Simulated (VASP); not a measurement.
Write the native input for VASP 6.6.1 that does the following.

```yaml
Task: single point
Functional: LDA
Potentials_or_basis: VASP PAW LDA potentials, release 64 (Mg_sv, O)
Cutoff: 600 eV
k_mesh: 10 × 10 × 10
Occupations: gaussian, width 0.05 eV
Spin: no spin polarisation
Dipole_correction: no
Further_INCAR_settings: ALGO = Normal; EDIFF = 1e-06; NBANDS = 15
```

The structure of MgO lies in POSCAR:

```
MgO
1.0
    0.0000000000      2.1351500000      2.1351500000
    2.1351500000      0.0000000000      2.1351500000
    2.1351500000      2.1351500000      0.0000000000
Mg O
1 1
Direct
    0.0000000000      0.0000000000      0.0000000000
    0.4765824415      0.4765824415      0.5234175585
```

This cell differs from its parent crystal: all O atoms moved -0.100 Å, as atom 2 along Cartesian [0 0 1].

The input as run:

INCAR

```
PREC = Accurate
ENCUT = 600
EDIFF = 1E-6
ISMEAR = 0
SIGMA = 0.05
LREAL = F
LASPH = T
NELM = 120
ALGO = Normal
ISIF = 2
LWAVE = F
LCHARG = F
GGA = CA
NBANDS = 15
GGA_COMPAT = F
```

KPOINTS

```
regular mesh
0
Gamma
  10 10 10
```

Potentials or basis: VASP PAW LDA potentials, release 64 (Mg_sv, O).

Launch:

```sh
$ cat potpaw_LDA.64/Mg_sv/POTCAR potpaw_LDA.64/O/POTCAR > POTCAR
$ mpirun -np 1 vasp_std > vasp.out
```

It gave:

```json
{
 "Pressure": "-10.6 GPa",
 "Largest force": "0.448 eV/Å",
 "Band gap on the k mesh": "4.29 eV, direct"
}
```

Caveat: the cell differs from its parent crystal (all O atoms moved -0.100 Å, as atom 2 along Cartesian [0 0 1]); the cutoff is under 1.25 times the usual one of these potentials, so pressure, stress and relaxed cells hold a basis-set (Pulay) error.

It took 9.7 s on 1 thread of Intel(R) Xeon(R) 6975P-C (Granite Rapids), on a shared host, peak memory 0.14 GiB.

Checking the settings:

A setting needs another look in the VASP run above. ENCUT = 600 eV leaves little margin over the default cutoff (ENMAX) of the Mg_sv potential. An incomplete basis shows most in the stress, where it acts as a false pressure (Pulay stress), and so also in a relaxed cell. The usual choice for stresses is about 1.3 times the largest ENMAX.

The run was repeated with this line in the INCAR, all else as before:

```
ENCUT = 650
```

|  | first run | second run |
| --- | --- | --- |
| pressure (GPa) | -10.58 | -10.93 |
| gap on the k mesh (eV) | 4.29 | 4.29 |
| largest force on an atom (eV/Å) | 0.448 | 0.447 |

With the change the pressure falls by 0.35 GPa. As far as this setting goes, the second run's values are the better ones. The other settings and the input cell are as before, and weren't tested.

Both runs used VASP 6.6.1, the later one in a build with local bug fixes that don't change this comparison. The second took 15 s on one core of an Intel Xeon 6975P-C, on a shared host.
